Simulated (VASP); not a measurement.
# MoSe2 with AM05: from relaxation to properties, part 7 of 10

Aim: relax MoSe2 with AM05, compute its properties on that cell and hold them against experiment. The start is a cell from a database of measured crystal structures.

VASP 6.6.1, plane waves and PAW; the level of theory is named at each step.

So far, gap on the k-mesh (eV): step 2 (full relaxation (AM05)) 1.22; step 3 (second relaxation) 1.26; step 6 (total and projected DOS (AM05)) 1.19; step 7 (zone-centre phonons (AM05)) 1.26; step 8 (response to an electric field (AM05)) 1.26. The relaxed cell has a = 3.265, c = 13.769 Å (conventional setting).

The database entry behind the starting cell has ideal inner coordinates that were not refined, so it need not match the best structure at ambient conditions.

### 9. Independent-particle dielectric function (AM05)

Level of this step: AM05; plane waves and PAW (Mo_sv, Se) (VASP).

LOPTICS sums transitions from filled to empty bands. The mesh is finer than in the run before. NBANDS is raised for it.

INCAR

```
SYSTEM = MoSe2
PREC = Accurate
ENCUT = 400
EDIFF = 1E-06
NELM = 100
ISMEAR = 0
SIGMA = 0.05
LREAL = .FALSE.
ALGO = Normal
GGA = AM
NBANDS = 74
LORBIT = 11
LWAVE = .FALSE.
LCHARG = .FALSE.
KPAR = 4
LOPTICS = .TRUE.
NEDOS = 1500
CSHIFT = 0.1
```

POSCAR

```
MoSe2
1.0
    3.2649915246      0.0000000000      0.0000000000
   -1.6324957624      2.8275656034      0.0000000000
    0.0000000000      0.0000000000     13.7693062551
Mo Se
2 4
Direct
    0.3333333333      0.6666666667      0.2500000000
    0.6666666667      0.3333333333      0.7500000000
    0.3333333333      0.6666666667      0.6292567208
    0.6666666667      0.3333333333      0.1292567208
    0.3333333333      0.6666666667      0.8707432792
    0.6666666667      0.3333333333      0.3707432792
```

KPOINTS

```
Automatic mesh
0
Gamma
12 12 3
0 0 0
```

The projector-augmented-wave data sets are Mo_sv and Se (PBE family, release 64).

Command:

```
$ mpirun -np 4 vasp_std
```

The log of the run:

```text
[... set-up lines as in an earlier step ...]
 entering main loop
       N       E                     dE             d eps       ncg     rms          rms(c)
DAV:   1     0.400325807056E+03    0.40033E+03   -0.21669E+04  5920   0.532E+02
DAV:   2    -0.283551525875E+02   -0.42868E+03   -0.40992E+03  6578   0.193E+02
DAV:   3    -0.436993625970E+02   -0.15344E+02   -0.15127E+02  6630   0.361E+01
DAV:   4    -0.437978971764E+02   -0.98535E-01   -0.98510E-01  6568   0.298E+00
DAV:   5    -0.437986050023E+02   -0.70783E-03   -0.70782E-03  6640   0.243E-01    0.271E+01
DAV:   6    -0.424378889919E+02    0.13607E+01   -0.26981E+00  6304   0.846E+00    0.776E+00
DAV:   7    -0.421604982738E+02    0.27739E+00   -0.22266E+00  5802   0.582E+00    0.750E+00
DAV:   8    -0.417206360325E+02    0.43986E+00   -0.33270E-01  6020   0.295E+00    0.102E+00
DAV:   9    -0.417191663386E+02    0.14697E-02   -0.45697E-02  6408   0.550E-01    0.740E-01
DAV:  10    -0.417193175403E+02   -0.15120E-03   -0.14112E-03  6332   0.171E-01    0.180E-01
DAV:  11    -0.417196010615E+02   -0.28352E-03   -0.36987E-04  6334   0.543E-02    0.565E-02
DAV:  12    -0.417196422458E+02   -0.41184E-04   -0.46032E-05  6342   0.207E-02    0.276E-02
DAV:  13    -0.417196573664E+02   -0.15121E-04   -0.14896E-05  6164   0.122E-02    0.934E-03
DAV:  14    -0.417196602028E+02   -0.28364E-05   -0.26460E-06  6088   0.448E-03    0.224E-03
DAV:  15    -0.417196609975E+02   -0.79464E-06   -0.94704E-07  5820   0.229E-03
   1 F= -.41719661E+02 E0= -.41719661E+02  d E =-.150371E-10
 optical routines
 imaginary and real dielectric function
 recalculating local potential from charge density
 direction            1
 direction            2
 direction            3
```

Run time: 1.7 min. Hardware: 4 MPI ranks of Intel Xeon Platinum 8375C at 2.90GHz (Ice Lake), shared host; peak memory 1.9 GiB; 6.6 min of CPU time.

OUTCAR, selected parts (step 9):

```text
   k-points           NKPTS =     38   k-points in BZ     NKDIM =     38   number of bands    NBANDS=     74

   NELECT =      52.0000    total number of electrons

 E-fermi :   5.7556

 k-point     1 :       0.0000    0.0000    0.0000
  band No.  band energies     occupation
    ...
     22       4.3129      2.00000
     23       4.3129      2.00000
     24       4.4319      2.00000
     25       4.7111      2.00000
     26       5.5601      2.00000
     27       8.4037      0.00000
     28       8.4037      0.00000
     29       8.4321      0.00000
     30       8.4321      0.00000
     31       8.6429      0.00000
    ...

  Total       -0.0371838     -0.0371838      0.0553020      0.0000000     -0.0000000      0.0000000
  in kB       -0.4686597     -0.4686597      0.6970187      0.0000000     -0.0000000      0.0000000
  external PRESSURE =      -0.0801003 kB  Pullay stress =       0.0000000 kB

 POSITION                                       TOTAL-FORCE (eV/Angst)
 -----------------------------------------------------------------------------------
     -0.00000      1.88504      3.44233        -0.000000     -0.000000     -0.000000
      1.63250      0.94252     10.32698         0.000000     -0.000000     -0.000000
     -0.00000      1.88504      8.66443         0.000000     -0.000000     -0.001690
      1.63250      0.94252      1.77978         0.000000      0.000000     -0.001690
     -0.00000      1.88504     11.98953         0.000000     -0.000000      0.001690
      1.63250      0.94252      5.10488        -0.000000      0.000000      0.001690
 -----------------------------------------------------------------------------------
    total drift:                               -0.000000      0.000000     -0.000000

  FREE ENERGIE OF THE ION-ELECTRON SYSTEM (eV)
  ---------------------------------------------------
  free  energy   TOTEN  =       -41.7196609975 eV

  energy  without entropy=      -41.7196609975  energy(sigma->0) =      -41.71966100

 plasma frequency squared (from intraband transitions) (eV^2)
  --------------------------------------------------------------------------------------
       0.000      -0.000       0.000
      -0.000       0.000       0.000
      -0.000       0.000       0.000

[... 9 parts as in an earlier step ...]

[... 7 further parts left out ...]
```

These are independent-particle spectra without excitons or local fields, and fine structure depends on the mesh and on CSHIFT.

Numbers from this step:

- SCF cycles: 15
- bands: 74
- irreducible k-points: 38
- Fermi energy: 5.756 eV
- pressure: -0.008010 GPa
- conduction bottom at k: 0.1667, 0.1667, 0
- gap on the k-mesh: 1.191 eV

The imaginary dielectric function has structure finer than the step of the table below, so its rows give means over 1 eV, whole bins alone (the curve runs from 0 to 25.0 eV). Peaks (eV: height): xx 3.0: 22.2, 3.7: 19.5, 10.6: 5.89; zz 5.2: 19.7, 8.4: 8.59.

Imaginary dielectric function against photon energy; means over each step:

```csv
photon energy (eV),xx,zz
1,0.835,0.109
2,12.2,1.43
3,19.4,4.47
4,15.8,8.73
5,10.7,18.2
6,7.69,7.57
7,3.55,6.36
8,2.83,7.96
9,3.78,6.92
10,5.05,5.09
11,4.14,4.02
12,2.60,2.43
13,2.32,2.26
14,1.77,2.17
15,1.46,1.25
16,1.02,0.757
17,0.838,0.553
18,0.550,0.445
19,0.412,0.360
20,0.340,0.302
21,0.275,0.265
22,0.237,0.223
23,0.192,0.182
24,0.176,0.152
```

Real dielectric function against photon energy:

```csv
photon energy (eV),xx,zz
0,16.1,9.78
1,18.3,10.2
2,23.5,12.7
3,9.88,11.7
4,0.488,14.7
5,-2.28,4.53
6,-2.58,-1.33
7,-1.94,1.63
8,0.327,1.64
9,1.03,-1.63
10,0.411,-1.90
11,-2.27,-2.55
12,-1.69,-1.86
13,-1.84,-1.13
14,-1.22,-1.76
15,-1.04,-1.78
16,-0.975,-1.10
17,-0.845,-0.891
18,-0.693,-0.565
19,-0.418,-0.416
20,-0.210,-0.234
21,-0.0677,-0.0998
22,0.0290,-0.0113
23,0.119,0.113
24,0.193,0.182
```

Its static limit, 14.0, stands beside 12.2 from the response with local fields; local fields, the finite band count and the meshes make the difference. The mean of ε2 over directions passes 5 % of its top at 1.31 eV, against a least direct gap of 1.54 eV on this mesh; what lies under the gap is the tail of the broadening by CSHIFT. The indirect gap (1.17 eV in the band run) doesn't show, since phonons are left out.

### 10. Core-level energies (AM05)

Core levels shift with the potential at each site, so they tell like atoms on unlike sites apart.

Edit INCAR of step 9 so:

```diff
@@ -10,3 +10,3 @@
 GGA = AM
-NBANDS = 74
+NBANDS = 32
 LORBIT = 11
@@ -15,4 +15,2 @@
 KPAR = 4
-LOPTICS = .TRUE.
-NEDOS = 1500
-CSHIFT = 0.1
+ICORELEVEL = 1
```

POSCAR is that of step 9.

KPOINTS

```
Automatic mesh
0
Gamma
8 8 2
0 0 0
```

Command:

```
$ mpirun -np 4 vasp_std
```

The log of the run:

```text
[... set-up lines as in an earlier step ...]
 entering main loop
       N       E                     dE             d eps       ncg     rms          rms(c)
[... 13 cycles as in an earlier step ...]
DAV:  14    -0.417189898750E+02   -0.71684E-05   -0.23369E-05  1480   0.224E-02    0.476E-03
DAV:  15    -0.417189901024E+02   -0.22742E-06   -0.56177E-07  1064   0.370E-03
   1 F= -.41718990E+02 E0= -.41718990E+02  d E =-.628145E-26
```

The job ended after 30 s (4 MPI ranks; peak memory 0.92 GiB; 1.8 min of CPU time).

From OUTCAR (step 10):

```text
   NELECT =      52.0000    total number of electrons

 the core state eigenenergies are
   1-  1s -19810.3919  2s  -2790.5310  2p  -2493.5339  3s   -467.7074  3p   -370.4141
       3d   -212.2377
   2-  1s -19810.3919  2s  -2790.5310  2p  -2493.5339  3s   -467.7074  3p   -370.4141
       3d   -212.2377
   3-  1s -12491.8281  2s  -1595.3501  2p  -1401.6963  3s   -202.0981  3p   -141.5715
       3d    -41.7624
   4-  1s -12491.8281  2s  -1595.3501  2p  -1401.6963  3s   -202.0981  3p   -141.5715
       3d    -41.7624
   5-  1s -12491.8281  2s  -1595.3501  2p  -1401.6963  3s   -202.0981  3p   -141.5715
       3d    -41.7624
   6-  1s -12491.8281  2s  -1595.3501  2p  -1401.6963  3s   -202.0981  3p   -141.5715
       3d    -41.7624

 E-fermi :   5.9204

  Total       -0.0391613     -0.0391613      0.0493645      0.0000000      0.0000000      0.0000000
  in kB       -0.4935842     -0.4935842      0.6221841      0.0000000      0.0000000      0.0000000
  external PRESSURE =      -0.1216614 kB  Pullay stress =       0.0000000 kB

 POSITION                                       TOTAL-FORCE (eV/Angst)
 -----------------------------------------------------------------------------------
     -0.00000      1.88504      3.44233        -0.000000     -0.000000      0.000000
      1.63250      0.94252     10.32698         0.000000      0.000000      0.000000
     -0.00000      1.88504      8.66443        -0.000000     -0.000000     -0.002084
      1.63250      0.94252      1.77978        -0.000000     -0.000000     -0.002084
     -0.00000      1.88504     11.98953         0.000000      0.000000      0.002084
      1.63250      0.94252      5.10488        -0.000000     -0.000000      0.002084
 -----------------------------------------------------------------------------------
    total drift:                               -0.000000      0.000000     -0.000000

  FREE ENERGIE OF THE ION-ELECTRON SYSTEM (eV)
  ---------------------------------------------------
  free  energy   TOTEN  =       -41.7189901024 eV

  energy  without entropy=      -41.7189901024  energy(sigma->0) =      -41.71899010

[... 16 parts as in an earlier step ...]

[... 1 further part left out ...]
```

These are scalar-relativistic Kohn-Sham levels of the ground state, with no core hole, so they are not binding energies.

Numbers from this step:

- bands: 32
- irreducible k-points: 20
- Fermi energy: 5.920 eV
- pressure: -0.01217 GPa
- conduction bottom at k: 0.25, 0.125, 0
- least direct gap at k: 0.375, 0.25, 0
- gap on the k-mesh: 1.263 eV
- least direct gap on the k-mesh: 1.762 eV

Kohn-Sham core levels. Core levels, by row:

```csv
atom,shell,level below the valence-band top (eV)
Mo1,1s,19816
Mo1,2s,2796
Mo1,2p,2499
Mo1,3s,473.3
Mo1,3p,376
Mo1,3d,217.8
Mo2,1s,19816
Mo2,2s,2796
Mo2,2p,2499
Mo2,3s,473.3
Mo2,3p,376
Mo2,3d,217.8
Se3,1s,12497
Se3,2s,1601
Se3,2p,1407
Se3,3s,207.7
Se3,3p,147.1
Se3,3d,47.32
Se4,1s,12497
Se4,2s,1601
Se4,2p,1407
Se4,3s,207.7
Se4,3p,147.1
Se4,3d,47.32
Se5,1s,12497
Se5,2s,1601
Se5,2p,1407
Se5,3s,207.7
Se5,3p,147.1
Se5,3d,47.32
Se6,1s,12497
Se6,2s,1601
Se6,2p,1407
Se6,3s,207.7
Se6,3p,147.1
Se6,3d,47.32
```

Atoms of one element give levels within 0.1 eV of each other.

[end of part 7 of 10]

[Lines on the potential files, build, host, timing and source positions are cut from VASP's logs without a mark.]

[Logs are printed without paths, hosts, clocks, repeated set-up lines and the standing remarks that a program may print on its own settings, such as how far it seeks lower states.]

[Hosts, paths, dates, database ids (printed as entryN), source tags and the programs' standing remarks are cut or masked in the printed files.]

[In band tables of VASP the shares of atoms and orbitals are scaled to a sum of 1 inside the atoms' spheres.]
